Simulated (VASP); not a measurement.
# BaTiO3 (Pm-3m) in VASP: a series of runs

One crystal, BaTiO3, is run at these levels: PBE, HSE06; tasks: G0W0 quasiparticle levels, evGW0 quasiparticle levels, band structure.

All numbers are computed with VASP 6.6.1; they aren't measurements. Logs are shortened: lines on timing, memory, paths and dates and some standing lists are left out, and cuts for length are marked.

### Step 1. Starting point

The structure is cubic, space group Pm-3m (No. 221). Conventional cell: a = 4.006 Å, b = 4.006 Å, c = 4.006 Å, α = 90.00°, β = 90.00°, γ = 90.00°. Around Ba (site symmetry m-3m) lie 12 O at 2.83 Å. Ti (site symmetry m-3m) is surrounded by 6 O at 2.00 Å. O (site symmetry 4/mmm) is surrounded by 2 Ti at 2.00 Å.

### Step 2. G0W0 quasiparticle levels, PBE

POSCAR

```
BaTiO3
1.0
    4.0060000000      0.0000000000      0.0000000000
    0.0000000000      4.0060000000      0.0000000000
    0.0000000000      0.0000000000      4.0060000000
Ba Ti O
1 1 3
Direct
    0.5000000000      0.5000000000      0.5000000000
    0.0000000000      0.0000000000      0.0000000000
    0.0000000000      0.0000000000      0.5000000000
    0.0000000000      0.5000000000      0.0000000000
    0.5000000000      0.0000000000      0.0000000000
```

INCAR.step1

```
SYSTEM = BaTiO3
  ALGO = Fast
  EDIFF = 1E-8
  ENCUT = 500
  GGA = PE
  ISMEAR = 0
  KPAR = 4
  LASPH = .True.
  LCHARG = .False.
  LREAL = .False.
  LWAVE = .True.
  NELM = 80
  PREC = Accurate
  SIGMA = 0.01
```

INCAR.step2

```
SYSTEM = BaTiO3
  ALGO = Exact
  EDIFF = 1E-8
  ENCUT = 500
  GGA = PE
  ISMEAR = 0
  ISTART = 1
  KPAR = 4
  LASPH = .True.
  LCHARG = .False.
  LOPTICS = .True.
  LREAL = .False.
  LWAVE = .True.
  NBANDS = 288
  NELM = 1
  PREC = Accurate
  SIGMA = 0.01
```

INCAR.step3

```
SYSTEM = BaTiO3
  ALGO = EVGW0
  EDIFF = 1E-8
  ENCUT = 500
  ENCUTGW = 150
  GGA = PE
  ISMEAR = 0
  ISTART = 1
  KPAR = 4
  LASPH = .True.
  LCHARG = .False.
  LREAL = .False.
  LWAVE = .False.
  NBANDS = 288
  NBANDSGW = 28
  NELMGW = 1
  NOMEGA = 50
  PREC = Accurate
  PRECFOCK = Fast
  SIGMA = 0.01
```

KPOINTS

```
k-points
0
Gamma
  4 4 4
  0 0 0
```

Potentials or basis: VASP PAW PBE potentials, release 64 (Ba_sv_GW, Ti_sv_GW, O_GW).

On the command line:

```console
$ cat potpaw_PBE.64/Ba_sv_GW/POTCAR potpaw_PBE.64/Ti_sv_GW/POTCAR potpaw_PBE.64/O_GW/POTCAR > POTCAR
$ cp INCAR.step1 INCAR
$ mpirun -np 4 vasp_std > vasp.out
$ cp INCAR.step2 INCAR
$ mpirun -np 4 vasp_std > vasp.out
$ cp INCAR.step3 INCAR
$ mpirun -np 4 vasp_std > vasp.out
```

OUTCAR:

```text
SYSTEM = BaTiO3
   EDIFF = 1E-8
   ENCUT = 500
   ENCUTGW = 150
   GGA = PE
   ISMEAR = 0
   ISTART = 1
   LASPH = .True.
   LREAL = .False.
   NELMGW = 1
   PREC = Accurate
   PRECFOCK = Fast

 ion  position               nearest neighbor table
   1  0.500  0.500  0.500-
   2  0.000  0.000  0.000-   3 2.00   4 2.00   5 2.00   3 2.00   4 2.00   5 2.00
   3  0.000  0.000  0.500-   2 2.00   2 2.00
   4  0.000  0.500  0.000-   2 2.00   2 2.00
   5  0.500  0.000  0.000-   2 2.00   2 2.00

  LATTYP: Found a simple cubic cell.
 ALAT       =     4.0060000000

  Lattice vectors:

 A1 = (   4.0060000000,   0.0000000000,   0.0000000000)
 A2 = (   0.0000000000,   4.0060000000,   0.0000000000)
 A3 = (   0.0000000000,   0.0000000000,   4.0060000000)

Analysis of symmetry for initial positions (statically):
=====================================================================
 Subroutine PRICEL returns:
 Original cell was already a primitive cell.

 Routine SETGRP: Setting up the symmetry group for a
 simple cubic supercell.

 Subroutine GETGRP returns: Found 48 space group operations
 (whereof 48 operations were pure point group operations)
 out of a pool of 48 trial point group operations.

The static configuration has the point symmetry O_h .

Analysis of symmetry for dynamics (positions and initial velocities):
=====================================================================
 Subroutine PRICEL returns:
 Original cell was already a primitive cell.

 Routine SETGRP: Setting up the symmetry group for a
 simple cubic supercell.

 Subroutine GETGRP returns: Found 48 space group operations
 (whereof 48 operations were pure point group operations)
 out of a pool of 48 trial point group operations.

The dynamic configuration has the point symmetry O_h .

 Subroutine INISYM returns: Found 48 space group operations
 (whereof 48 operations are pure point group operations),
 and found     1 'primitive' translations

----------------------------------------------------------------------------------------

                                     Primitive cell

  volume of cell :      64.2884

  direct lattice vectors                    reciprocal lattice vectors
     4.006000000  0.000000000  0.000000000     0.249625562  0.000000000  0.000000000
     0.000000000  4.006000000  0.000000000     0.000000000  0.249625562  0.000000000
     0.000000000  0.000000000  4.006000000     0.000000000  0.000000000  0.249625562

  length of vectors
     4.006000000  4.006000000  4.006000000     0.249625562  0.249625562  0.249625562

  position of ions in fractional coordinates (direct lattice)
     0.500000000  0.500000000  0.500000000
     0.000000000  0.000000000  0.000000000
     0.000000000  0.000000000  0.500000000
     0.000000000  0.500000000  0.000000000
     0.500000000  0.000000000  0.000000000

  ion indices of the primitive-cell ions
   primitive index   ion index
                 1           1
                 2           2
                 3           3
                 4           4
                 5           5

----------------------------------------------------------------------------------------

 KPOINTS: k-points

Automatic generation of k-mesh.
 Grid dimensions read from file:
 generate k-points for:    4    4    4

 Generating k-lattice:

  Cartesian coordinates                     Fractional coordinates (reciprocal lattice)
     0.062406390  0.000000000  0.000000000     0.250000000  0.000000000  0.000000000
     0.000000000  0.062406390  0.000000000     0.000000000  0.250000000  0.000000000
     0.000000000  0.000000000  0.062406390     0.000000000  0.000000000  0.250000000

  Length of vectors
     0.062406390  0.062406390  0.062406390

  Shift w.r.t. Gamma in fractional coordinates (k-lattice)
     0.000000000  0.000000000  0.000000000

 Subroutine IBZKPT returns following result:
 ===========================================

 Found     10 irreducible k-points:

 Following reciprocal coordinates:
            Coordinates               Weight
  0.000000  0.000000  0.000000      1.000000
  0.250000  0.000000  0.000000      6.000000
  0.500000  0.000000  0.000000      3.000000
  0.250000  0.250000  0.000000     12.000000
  0.500000  0.250000  0.000000     12.000000
  0.500000  0.500000  0.000000      3.000000
  0.250000  0.250000  0.250000      8.000000
  0.500000  0.250000  0.250000     12.000000
  0.500000  0.500000  0.250000      6.000000
  0.500000  0.500000  0.500000      1.000000
   k-points           NKPTS =     10   k-points in BZ     NKDIM =     64   number of bands    NBANDS=    288
   number of dos      NEDOS =    301   number of ions     NIONS =      5
   total plane-waves  NPLWV =  27000
   dimension x,y,z NGX =    30 NGY =   30 NGZ =   30
   dimension x,y,z NGXF=    60 NGYF=   60 NGZF=   60
   ions per type =               1   1   3
   NGX,Y,Z   is equivalent  to a cutoff of  12.45, 12.45, 12.45 a.u.
   NGXF,Y,Z  is equivalent  to a cutoff of  24.90, 24.90, 24.90 a.u.
 SYSTEM =  BaTiO3
   PREC   = accura    normal or accurate (medium, high low for compatibility)
   ISTART =      1    job   : 0-new  1-cont  2-samecut
   ICHARG =      0    charge: 1-file 2-atom 10-const
   ISPIN  =      1    spin polarized calculation?
   LNONCOLLINEAR =      F non collinear calculations
   LSORBIT =      F    spin-orbit coupling
   LASPH  =      T    aspherical Exc in radial PAW
   ENCUT  =  500.0 eV  36.75 Ry    6.06 a.u.   7.30  7.30  7.30*2*pi/ulx,y,z
   NELM   =     60;   NELMIN=  2; NELMDL=  0     # of ELM steps
   EDIFF  = 0.1E-07   stopping-criterion for ELM
   LREAL  =      F    real-space projection
   EDIFFG = 0.1E-06   stopping-criterion for IOM
   NSW    =      0    number of steps for IOM
   IBRION =     -1    ionic relax: 0-MD 1-quasi-New 2-CG
   NFREE  =      0    steps in history (QN), initial steepest desc. (CG)
   ISIF   =      0    stress and relaxation
   ISYM   =      3    0-nonsym 1-usesym 2-fastsym
   POTIM  = 0.5000    time-step for ionic-motion
   TEBEG  =    0.0;   TEEND  =   0.0 temperature during run
   PSTRESS=    0.0 pullay stress
   NELECT =      40.0000    total number of electrons
   NUPDOWN=      -1.0000    fix difference up-down
   EMIN   =  10.00;   EMAX   =-10.00  energy-range for DOS
   EFERMI =   0.00;   METHOD = LEGACY
   ISMEAR =     0;   SIGMA  =   0.01  broadening in eV -4-tet -1-fermi 0-gaus
   EFERMI_NEDOS =   21; number of points for ismear=-14 and -15
   IALGO  =     38    algorithm
   IMIX   =      4    mixing-type and parameters
     AMIX     =   0.40;   BMIX     =  1.00
     AMIX_MAG =   1.60;   BMIX_MAG =  1.00
  volume/ion in A,a.u.               =      12.86        86.77
  Fermi-wavevector in a.u.,A,eV,Ry     =   1.397603  2.641087 26.576187  1.953295
  Thomas-Fermi vector in A             =   2.520843
   LORBIT       =      0    0 simple, 1 ext, 2 COOP (PROOUT), +10 PAW based schemes
   GGA     = PE    functional components
   LHFCALC =     T    Hartree Fock is set to
   PRECFOCK=fast      Normal, Fast or Accurate (Low or Medium for compatibility)
   ENCUT4O =  -1.0   cutoff for four orbital integrals eV
   NKREDX  =     1    reduce k-point grid by
   NKREDY  =     1    reduce k-point grid by
   NKREDZ  =     1    reduce k-point grid by
   AEXX    =    1.0000 exact exchange contribution
   HFSCREEN=    0.0000 screening length (either q_TF or 0.3 A-1)
   HFSCREENC=   0.0000 screening length for correlation (either q_TF or 0.3 A-1)
   ENCUTFOCK=  -1.0 apply spherical cutoff to Coloumb kernel
   IVDW    =     0    specifies the selected vdW correction
   LEPSILON=     F    determine dielectric tensor
   LRPA    =     F    only Hartree local field effects (RPA)
   LRPAFORCE           =     F    calculate RPA forces
   ENCUTGW             = 150.0    cutoff for response function in eV
   ENCUTGWSOFT         = 120.0    soft cutoff for Coulomb kernel in GW response function in eV
   ENCUTLF             =  -1.0    cutoff for local field effects
   NELMGW              =     1    number of iterations in solving QP/BSE equation
   NELMHF              =     1    number of iterations in the inner HF iteration
   NKREDLFX            =     1    NKREDLFY  =   1   NKREDLFZ  =   1
 non-spin polarized calculation
 Gauss-broadening in eV      SIGMA  =   0.01
  energy-cutoff  :      500.00
  volume of cell :       64.29
 maximum number of plane-waves:      1654
 NGX is ok and might be reduce to    30
  NGX = 16; NGY = 16; NGZ = 16
   NGX = 15   NGY = 15   NGZ = 15
 maximum number of plane-waves:       280

 QP shifts <psi_nk| G(iteration)W_0 |psi_nk>: iteration 1
 for sc-GW calculations column KS-energies equals QP-energies in previous step
 and V_xc(KS)=  KS-energies - (<T + V_ion + V_H > + <T+V_H+V_ion>^1  + <V_x>^1)

 k-point   1 :       0.0000    0.0000    0.0000
  band No.  KS-energies  QP-energies   sigma(KS)   V_xc(KS)     V^pw_x(r,r')   Z            occupation Imag(sigma)

      1     -51.2127     -52.1086     -26.5136     -24.9671     -41.6681       0.5793       2.0000       1.8159
      2     -27.4284     -28.1953     -25.3298     -24.1289     -34.5955       0.6386       2.0000       1.0669
      3     -27.4284     -28.1953     -25.3298     -24.1289     -34.5955       0.6386       2.0000       1.0669
      4     -27.4284     -28.1953     -25.3298     -24.1289     -34.5955       0.6386       2.0000       1.0669
      5     -19.2653     -20.4591     -16.8414     -15.1292     -24.5577       0.6972       2.0000       1.6811
      6     -11.4672     -12.6894     -21.0687     -19.2029     -30.6027       0.6550       2.0000       1.4938
[... 20 lines left out ...]
     27      10.5483      11.0157      -9.4589     -10.0274      -5.1873       0.8221       0.0000      -0.2309
     28      12.8162      13.4589     -11.0568     -11.8500      -6.4821       0.8102       0.0000      -0.2636

 k-point   2 :       0.2500    0.0000    0.0000
  band No.  KS-energies  QP-energies   sigma(KS)   V_xc(KS)     V^pw_x(r,r')   Z            occupation Imag(sigma)

      1     -51.2123     -52.1085     -26.5107     -24.9676     -41.6686       0.5808       2.0000       1.8167
      2     -27.4538     -28.1990     -25.2703     -24.0907     -34.5791       0.6317       2.0000       1.0798
      3     -27.4273     -28.1941     -25.3294     -24.1307     -34.5931       0.6397       2.0000       1.0649
      4     -27.4273     -28.1941     -25.3294     -24.1307     -34.5931       0.6397       2.0000       1.0649
      5     -19.2060     -20.3980     -16.8682     -15.1613     -24.5350       0.6983       2.0000       1.6525
      6     -11.5380     -12.7750     -20.8878     -19.0014     -30.3938       0.6557       2.0000       1.5034
[... 20 lines left out ...]
     27      11.6083      12.2064      -9.7809     -10.5142      -5.3463       0.8156       0.0000      -0.2512
     28      13.8614      14.6834     -10.7790     -11.8056      -5.8277       0.8006       0.0000      -0.3457

 k-point   3 :       0.5000    0.0000    0.0000
  band No.  KS-energies  QP-energies   sigma(KS)   V_xc(KS)     V^pw_x(r,r')   Z            occupation Imag(sigma)

      1     -51.2119     -52.1071     -26.5080     -24.9683     -41.6691       0.5814       2.0000       1.8175
      2     -27.4791     -28.2054     -25.2117     -24.0533     -34.5642       0.6269       2.0000       1.0926
      3     -27.4264     -28.1923     -25.3289     -24.1325     -34.5910       0.6401       2.0000       1.0631
      4     -27.4264     -28.1923     -25.3289     -24.1325     -34.5910       0.6401       2.0000       1.0631
      5     -19.1451     -20.3344     -16.8957     -15.1944     -24.5106       0.6991       2.0000       1.6228
      6     -11.6921     -12.9344     -20.6269     -18.7285     -30.1354       0.6544       2.0000       1.5299
[... 188 lines left out ...]
      3     -27.4747     -28.1998     -25.2143     -24.0640     -34.5617       0.6304       2.0000       1.0855
      4     -27.4490     -28.1957     -25.2704     -24.1007     -34.5720       0.6384       2.0000       1.0713
      5     -19.0352     -20.2238     -16.9363     -15.2486     -24.4928       0.7043       2.0000       1.5940
      6     -10.8522     -12.1290     -21.7189     -19.7861     -31.1230       0.6606       2.0000       1.4316
[... 20 lines left out ...]
     27      13.4837      14.3494     -11.5593     -12.6401      -6.8664       0.8010       0.0000      -0.3099
     28      13.4837      14.3494     -11.5593     -12.6401      -6.8664       0.8010       0.0000      -0.3099

 k-point  10 :       0.5000    0.5000    0.5000
  band No.  KS-energies  QP-energies   sigma(KS)   V_xc(KS)     V^pw_x(r,r')   Z            occupation Imag(sigma)

      1     -51.2100     -52.1150     -26.4969     -24.9706     -41.6706       0.5929       2.0000       1.8201
      2     -27.4736     -28.1973     -25.2141     -24.0665     -34.5598       0.6307       2.0000       1.0833
      3     -27.4736     -28.1973     -25.2141     -24.0665     -34.5598       0.6307       2.0000       1.0833
      4     -27.4736     -28.1973     -25.2141     -24.0665     -34.5598       0.6307       2.0000       1.0833
      5     -19.0019     -20.1843     -16.9534     -15.2738     -24.4992       0.7040       2.0000       1.5885
      6     -10.5649     -11.8839     -22.0047     -20.0396     -31.2538       0.6712       2.0000       1.3581
[... 20 lines left out ...]
     27      13.0595      14.5183     -21.3374     -23.4973     -14.1886       0.6754       0.0000      -0.8254
     28      13.0595      14.5183     -21.3374     -23.4973     -14.1886       0.6754       0.0000      -0.8254
```

Run time: 4.2 min. Hardware: 4 MPI ranks of Intel Xeon 6975P-C (Granite Rapids), shared host; peak memory 0.84 GiB.

What came out:

```
Band gap on the k mesh, mean-field level : 1.78 eV, indirect (least direct gap 1.90 eV)
Quasiparticle gap                        : 3.38 eV
Least direct quasiparticle gap           : 3.49 eV
```

Caveat: screening cutoff and mesh are small and nothing is extrapolated, so the quasiparticle values aren't converged; spin-orbit coupling is left out, which moves the levels of the heavy elements.

(Part 1 of 2 ends here.)

Follow-up:

The output of one of the VASP runs behind these results (BaTiO3, GW on PBE, 4×4×4 mesh) holds a warning:

```
Automatic setting of frequency mesh for GW failed. Frequency mesh
properly not suitable for determining QP energies. Consider
increasing number of kpoints.
```

The frequency grid, with NOMEGA = 50 and OMEGAMAX left to VASP, is too coarse for a Kohn–Sham gap of 1.78 eV. The warning speaks of k-points, but it appears when OMEGAMAX/NOMEGA is more than about half the Kohn–Sham gap, and a denser frequency grid ends it on the same k mesh.

The run was repeated with these lines in the INCAR, and nothing else changed:

```
NOMEGA = 96
OMEGAMAX = 30
```

The warning no longer appears. A third run, with NOMEGA = 192, tests whether that is enough.

|  | first run | second run | third run |
| --- | --- | --- | --- |
| quasiparticle gap (eV) | 3.38 | 3.15 | 3.08 |
| least direct quasiparticle gap (eV) | 3.49 | 3.27 | 3.21 |

The coarse grid made the gap 0.23 eV wider than the second run's. Refining further moves it by only 0.07 eV, so about 3.08 eV is the value to keep from these settings. The k mesh, the bands and the response cutoff are unchanged, so this says nothing about their convergence.

All runs used VASP 6.6.1, the later ones in a build with local bug fixes that don't change this comparison. The second took 30 min on one core of an Intel Xeon Platinum 8375C, on a shared host.
